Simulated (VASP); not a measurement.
# Hf3SnS4 (P1) in VASP: relaxation of cell and atoms with PBE

Aim: the relaxation of cell and atoms of Hf3SnS4 with PBE.

Program: VASP 6.6.1. These are calculated values, not measurements. Logs are shortened: lines on timing, memory, paths and dates and some standing lists are left out, and cuts for length are marked.

**1. Starting point**

The typed cell holds 8 atoms: a = 3.722 Å, b = 3.602 Å, c = 17.781 Å, α = 90.68°, β = 88.73°, γ = 120.10°.

The cell was built by a generator and needn't be a form met in nature.

**2. Relaxation of cell and atoms, PBE**

The input, INCAR:

```
PREC = Normal
ENCUT = 520
EDIFF = 1E-5
ISMEAR = 0
SIGMA = 0.15
LREAL = Auto
LASPH = T
NELM = 80
ALGO = Fast
ISIF = 3
LWAVE = F
LCHARG = F
GGA = PE
IBRION = 2
NSW = 110
EDIFFG = -0.03
ISYM = 0
KPAR = 4
```

The input, KPOINTS:

```
regular mesh
0
Gamma
  7 7 2
```

The input, POSCAR:

```
Hf3SnS4
1.0
    3.7221312000      0.0321704700      0.0408271200
   -1.8332046400      3.1004517000     -0.0215551800
    0.1977940800     -0.0063864200     17.7800926800
Hf Sn S
3 1 4
Direct
    0.6786560200      0.3270693700      0.0045099400
    0.3123417600      0.6567444400      0.3744406600
    0.3372763300      0.6535228900      0.6315641900
    0.0164762200      0.0042885400      0.4994421600
    0.0053226200      0.0182993600      0.9204928500
    0.3582795200      0.6815255200      0.0847257800
    0.6745215900      0.3492087100      0.2935872900
    0.6756470200      0.3446973900      0.7045464100
```

Potentials or basis: VASP PAW PBE potentials, release 64 (Hf_pv, Sn_d, S).

The run is started by

```
$ cat potpaw_PBE.64/Hf_pv/POTCAR potpaw_PBE.64/Sn_d/POTCAR potpaw_PBE.64/S/POTCAR > POTCAR
$ mpirun -np 4 vasp_std > vasp.out
```

OUTCAR:

```text
PREC = Normal
   ENCUT = 520
   EDIFF = 1E-5
   ISMEAR = 0
   LREAL = Auto
   LASPH = T
   NELM = 80
   ISIF = 3
   GGA = PE
   IBRION = 2
   NSW = 110
   EDIFFG = -0.03
   ISYM = 0

 ion  position               nearest neighbor table
   1  0.679  0.327  0.005-   6 2.47   5 2.49   6 2.55   5 2.62   6 2.63   5 2.66
   2  0.312  0.657  0.374-   7 2.53   7 2.55   7 2.59   4 2.99   4 3.02   4 3.21
   3  0.337  0.654  0.632-   8 2.45   8 2.48   8 2.51   4 3.10   4 3.18   4 3.20
   4  0.016  0.004  0.499-   2 2.99   2 3.02   3 3.10   3 3.18   3 3.20   2 3.21
   5  0.005  0.018  0.920-   1 2.49   1 2.62   1 2.66
   6  0.358  0.682  0.085-   1 2.47   1 2.55   1 2.63
   7  0.675  0.349  0.294-   2 2.53   2 2.55   2 2.59
   8  0.676  0.345  0.705-   3 2.45   3 2.48   3 2.51

IMPORTANT INFORMATION: All symmetrisations will be switched off!
NOSYMM: (Re-)initialisation of all symmetry stuff for point group C_1.

----------------------------------------------------------------------------------------

                                     Primitive cell

  volume of cell :     206.2108

  direct lattice vectors                    reciprocal lattice vectors
     3.722131200  0.032170470  0.040827120     0.267329309  0.158043568 -0.002917129
    -1.833204640  3.100451700 -0.021555180    -0.002775096  0.320893833  0.000146133
     0.197794080 -0.006386420 17.780092680    -0.000617213  0.000026123  0.056249552

  length of vectors
     3.722494119  3.601930680 17.781193970     0.310565997  0.320905866  0.056252944

  position of ions in fractional coordinates (direct lattice)
     0.678656020  0.327069370  0.004509940
     0.312341760  0.656744440  0.374440660
     0.337276330  0.653522890  0.631564190
     0.016476220  0.004288540  0.499442160
     0.005322620  0.018299360  0.920492850
     0.358279520  0.681525520  0.084725780
     0.674521590  0.349208710  0.293587290
     0.675647020  0.344697390  0.704546410

  ion indices of the primitive-cell ions
   primitive index   ion index
                 1           1
                 2           2
                 3           3
                 4           4
                 5           5
                 6           6
                 7           7
                 8           8

----------------------------------------------------------------------------------------

 KPOINTS: regular mesh

Automatic generation of k-mesh.
 Grid dimensions read from file:
 generate k-points for:    7    7    2

 Generating k-lattice:

  Cartesian coordinates                     Fractional coordinates (reciprocal lattice)
     0.038189901  0.022577653 -0.000416733     0.142857143  0.000000000  0.000000000
    -0.000396442  0.045841976  0.000020876    -0.000000000  0.142857143  0.000000000
    -0.000308606  0.000013061  0.028124776     0.000000000 -0.000000000  0.500000000

  Length of vectors
     0.044366571  0.045843695  0.028126472

  Shift w.r.t. Gamma in fractional coordinates (k-lattice)
     0.000000000  0.000000000  0.000000000

 Subroutine IBZKPT returns following result:
 ===========================================

 Found     50 irreducible k-points:

 Following reciprocal coordinates:
            Coordinates               Weight
  0.000000  0.000000  0.000000      1.000000
  0.142857 -0.000000 -0.000000      2.000000
  0.285714  0.000000  0.000000      2.000000
  0.428571 -0.000000  0.000000      2.000000
 -0.000000  0.142857  0.000000      2.000000
  0.142857  0.142857 -0.000000      2.000000
[... 16 lines left out ...]
 -0.428571  0.428571  0.000000      2.000000
 -0.285714  0.428571 -0.000000      2.000000
 [... further k-points ...]
   k-points           NKPTS =     50   k-points in BZ     NKDIM =     50   number of bands    NBANDS=     40
   number of dos      NEDOS =    301   number of ions     NIONS =      8
   total plane-waves  NPLWV =  48000
   dimension x,y,z NGX =    24 NGY =   20 NGZ =  100
   dimension x,y,z NGXF=    48 NGYF=   40 NGZF=  200
   ions per type =               3   1   4
   NGX,Y,Z   is equivalent  to a cutoff of  10.72,  9.23,  9.35 a.u.
   NGXF,Y,Z  is equivalent  to a cutoff of  21.44, 18.46, 18.70 a.u.
 SYSTEM =  unknown system
   PREC   = normal    normal or accurate (medium, high low for compatibility)
   ISTART =      0    job   : 0-new  1-cont  2-samecut
   ICHARG =      2    charge: 1-file 2-atom 10-const
   ISPIN  =      1    spin polarized calculation?
   LNONCOLLINEAR =      F non collinear calculations
   LSORBIT =      F    spin-orbit coupling
   LASPH  =      T    aspherical Exc in radial PAW
   ENCUT  =  520.0 eV  38.22 Ry    6.18 a.u.   6.92  6.70 33.06*2*pi/ulx,y,z
   NELM   =     80;   NELMIN=  2; NELMDL= -5     # of ELM steps
   EDIFF  = 0.1E-04   stopping-criterion for ELM
   LREAL  =      T    real-space projection
   EDIFFG = -.3E-01   stopping-criterion for IOM
   NSW    =    110    number of steps for IOM
   IBRION =      2    ionic relax: 0-MD 1-quasi-New 2-CG
   NFREE  =      1    steps in history (QN), initial steepest desc. (CG)
   ISIF   =      3    stress and relaxation
   ISYM   =      0    0-nonsym 1-usesym 2-fastsym
   POTIM  = 0.5000    time-step for ionic-motion
   TEBEG  =    0.0;   TEEND  =   0.0 temperature during run
   PSTRESS=    0.0 pullay stress
   NELECT =      68.0000    total number of electrons
   NUPDOWN=      -1.0000    fix difference up-down
   EMIN   =  10.00;   EMAX   =-10.00  energy-range for DOS
   EFERMI =   0.00;   METHOD = LEGACY
   ISMEAR =     0;   SIGMA  =   0.15  broadening in eV -4-tet -1-fermi 0-gaus
   EFERMI_NEDOS =   21; number of points for ismear=-14 and -15
   IALGO  =     68    algorithm
   IMIX   =      4    mixing-type and parameters
     AMIX     =   0.40;   BMIX     =  1.00
     AMIX_MAG =   1.60;   BMIX_MAG =  1.00
  volume/ion in A,a.u.               =      25.78       173.95
  Fermi-wavevector in a.u.,A,eV,Ry     =   1.131030  2.137336 17.404957  1.279228
  Thomas-Fermi vector in A             =   2.267728
   LORBIT       =      0    0 simple, 1 ext, 2 COOP (PROOUT), +10 PAW based schemes
   GGA     = PE    functional components
   LHFCALC =     F    Hartree Fock is set to
   AEXX    =    0.0000 exact exchange contribution
   IVDW    =     0    specifies the selected vdW correction
   LEPSILON=     F    determine dielectric tensor
   LRPA    =     F    only Hartree local field effects (RPA)
 conjugate gradient relaxation of ions
 non-spin polarized calculation
 RMM-DIIS sequential band-by-band and
 Gauss-broadening in eV      SIGMA  =   0.15
  energy-cutoff  :      520.00
  volume of cell :      206.21
 maximum number of plane-waves:      5587
   NGX = 13   NGY = 13   NGZ = 67

--------------------------------------- Ionic step        1  -------------------------------------------

 number of electron      68.0000020 magnetization

 Free energy of the ion-electron system (eV)
  ---------------------------------------------------
  entropy T*S    EENTRO =        -0.07054406
  ext. energy  EPLUGINS =         0.00000000
  ---------------------------------------------------
  free energy    TOTEN  =       -59.66958524 eV

  energy without entropy =      -59.59904119  energy(sigma->0) =      -59.63431322

------------------------ aborting loop because EDIFF is reached ----------------------------------------

  FORCE on cell =-STRESS in cart. coord.  units (eV):
  Direction    XX          YY          ZZ          XY          YZ          ZX
  --------------------------------------------------------------------------------------
  -------------------------------------------------------------------------------------
  Total       -4.2557889     -2.1904717     -3.1642105     -1.3406688     -0.2153999     -2.0961618
  in kB      -33.0658228    -17.0191120    -24.5846833    -10.4164746     -1.6735733    -16.2863610
  external PRESSURE =     -24.8898727 kB  Pullay stress =       0.0000000 kB
[... 107 lines left out ...]
  FREE ENERGIE OF THE ION-ELECTRON SYSTEM (eV)
  ---------------------------------------------------
  free  energy   TOTEN  =       -59.8459672155 eV

  energy  without entropy=      -59.7751277529  energy(sigma->0) =      -59.81054748

 E-fermi :   4.2762     XC(G=0):  -9.3924

 val. band max:        4.2758269864   @ k =   0.4286   0.4286   0.5000
 cond. band min:       4.2771909455   @ k =  -0.4286   0.1429   0.5000
 fundamental gap:      0.0013639591
 Fermi energy:         4.2761744092

 k-point     1 :       0.0000    0.0000    0.0000
  band No.  band energies     occupation
      1     -27.4563      2.00000
      2     -27.3483      2.00000
      3     -27.3442      2.00000
      4     -27.2342      2.00000
      5     -27.2143      2.00000
      6     -27.1524      2.00000
[... 1021 lines left out ...]
     39       6.4536      0.00000
     40       6.8995      0.00000

 [... further k-points ...]

[... ionic steps 4 to 13 ...]

--------------------------------------- Ionic step       14  -------------------------------------------

 number of electron      67.9999988 magnetization

------------------------ aborting loop because EDIFF is reached ----------------------------------------

  FORCE on cell =-STRESS in cart. coord.  units (eV):
  Direction    XX          YY          ZZ          XY          YZ          ZX
  --------------------------------------------------------------------------------------
  -------------------------------------------------------------------------------------
  Total        0.0226817      0.1170674      0.1304371     -0.0116474     -0.0569835     -0.0694394
  in kB        0.1842302      0.9508697      1.0594635     -0.0946048     -0.4628431     -0.5640155
  external PRESSURE =       0.7315211 kB  Pullay stress =       0.0000000 kB
[... 69 lines left out ...]
  energy  without entropy=      -59.8536284704  energy(sigma->0) =      -59.88870369

--------------------------------------- Ionic step       16  -------------------------------------------

 number of electron      67.9999988 magnetization

 Free energy of the ion-electron system (eV)
  ---------------------------------------------------
  entropy T*S    EENTRO =        -0.06991236
  ext. energy  EPLUGINS =         0.00000000
  ---------------------------------------------------
  free energy    TOTEN  =       -59.92401137 eV

  energy without entropy =      -59.85409901  energy(sigma->0) =      -59.88905519

 E-fermi :   4.3315     XC(G=0):  -9.4303

 val. band max:        4.3309875022   @ k =   0.2857   0.1429   0.0000
 cond. band min:       4.3328486325   @ k =   0.0000   0.4286   0.0000
 fundamental gap:      0.0018611303
 Fermi energy:         4.3314752578

 k-point     1 :       0.0000    0.0000    0.0000
  band No.  band energies     occupation
      1     -27.4001      2.00000
      2     -27.2931      2.00000
      3     -27.2926      2.00000
      4     -27.1734      2.00000
      5     -27.1638      2.00000
      6     -27.0890      2.00000
[... 1021 lines left out ...]
     39       6.5297      0.00000
     40       6.9744      0.00000

 [... further k-points ...]
[... 5 lines left out ...]
  --------------------------------------------------------------------------------------
  -------------------------------------------------------------------------------------
  Total       -0.0191200      0.0425752      0.0791030      0.0086864     -0.0326467     -0.0228565
  in kB       -0.1551196      0.3454103      0.6417581      0.0704719     -0.2648609     -0.1854334
  external PRESSURE =       0.2773496 kB  Pullay stress =       0.0000000 kB
[... 23 lines left out ...]
  FREE ENERGIE OF THE ION-ELECTRON SYSTEM (eV)
  ---------------------------------------------------
  free  energy   TOTEN  =       -59.9240113672 eV

  energy  without entropy=      -59.8540990103  energy(sigma->0) =      -59.88905519

 reached required accuracy - stopping structural energy minimisation
```

It took 8.4 min on 4 MPI ranks of Intel Xeon Platinum 8375C at 2.90GHz (Ice Lake), shared host; peak memory 0.39 GiB.

What came out:

```
Free energy                            : -59.9240 eV
Relaxed volume                         : 24.69 Å³/atom
Relaxed cell                           : a = 3.616 Å, b = 3.619 Å, c = 17.421 Å, α = 89.72°, β = 90.29°, γ = 120.00°
Space group after relaxing (to 0.05 Å) : Cm (No. 8)
Energy gained by relaxing              : 31.8 meV/atom
Ionic steps                            : 16
Pressure after relaxing                : 0.0 GPa
Largest force after relaxing           : 0.024 eV/Å
Band gap on the k mesh                 : none (metal or under the smearing width)
```

Forces on the atoms (eV/Å):
```
Hf   0.009 -0.013  0.005
Hf   0.000 -0.001  0.009
Hf  -0.003 -0.013  0.010
Sn  -0.008  0.003 -0.002
S   -0.006  0.005  0.014
S   -0.004  0.007 -0.022
S    0.015  0.010  0.003
S   -0.003  0.002 -0.017
```

Step by step:
```
step  energy change (eV)  largest force (eV/Å)  pressure (GPa)  volume (Å³)
   1              0.0000                1.0002           -2.49       206.21
   2             -0.1528                0.7283            2.59       194.44
   3             -0.1764                0.7472            1.07       197.41
   4             -0.2256                0.3947           -0.46       199.12
   5             -0.2267                0.4016           -0.29       198.89
   6             -0.2432                0.1541           -0.14       198.02
   7             -0.2467                0.1586           -0.04       197.46
   8             -0.2509                0.0725            0.13       197.10
   9             -0.2513                0.0802            0.16       196.97
  10             -0.2506                0.1344            0.31       196.71
  11             -0.2513                0.0939            0.23       196.90
  12             -0.2531                0.0812           -0.23       197.74
  13             -0.2531                0.0774           -0.17       197.65
  14             -0.2541                0.0481            0.07       197.25
  15             -0.2542                0.0407            0.05       197.34
  16             -0.2544                0.0237            0.03       197.48
```

Final structure:
```yaml
crystal:
  lattice:
    - [3.61636, -0.00113, -0.00931]
    - [-1.80851, 3.13522, 0.00880]
    - [-0.04286, 0.02371, 17.42103]
  atoms:
    - { symbol: Hf, position: [0.68064, 0.34328, 0.00322] }
    - { symbol: Hf, position: [0.33283, 0.67024, 0.37464] }
    - { symbol: Hf, position: [0.34017, 0.66739, 0.62674] }
    - { symbol: Sn, position: [0.00544, 0.00187, 0.50073] }
    - { symbol: S, position: [0.01258, 0.01004, 0.91947] }
    - { symbol: S, position: [0.34864, 0.67419, 0.08697] }
    - { symbol: S, position: [0.66418, 0.33652, 0.29579] }
    - { symbol: S, position: [0.67405, 0.33182, 0.70575] }
```

A second look at the settings:

The output of the VASP run above holds a warning:

```
You have a (more or less) 'small supercell' and for smaller cells
it is recommended to use the reciprocal-space projection scheme!
The real-space optimization is not efficient for small cells and it
is also less accurate ...
Therefore, set LREAL=.FALSE. in the INCAR file.
```

LREAL = Auto evaluates the projectors on a real-space grid. That approximation is meant to save time in large cells, and LREAL = .FALSE. avoids its error.

The run was repeated with this line in the INCAR, all else as before:

```
LREAL = .FALSE.
```

The warning no longer appears.

|  | first run | second run |
| --- | --- | --- |
| energy per atom, σ → 0 (eV) | -7.4861 | -7.4854 |
| relaxed volume per atom (Å³) | 24.69 | 24.69 |
| relaxed length of the first cell vector (Å) | 3.616 | 3.619 |
| relaxed length of the second cell vector (Å) | 3.619 | 3.619 |
| relaxed length of the third cell vector (Å) | 17.421 | 17.419 |

Here the values hardly move, which could only be known by checking.

Both runs used VASP 6.6.1, the later one in a build with local bug fixes. The second took 38 min on one core of an Intel Xeon Platinum 8375C, on a shared host.
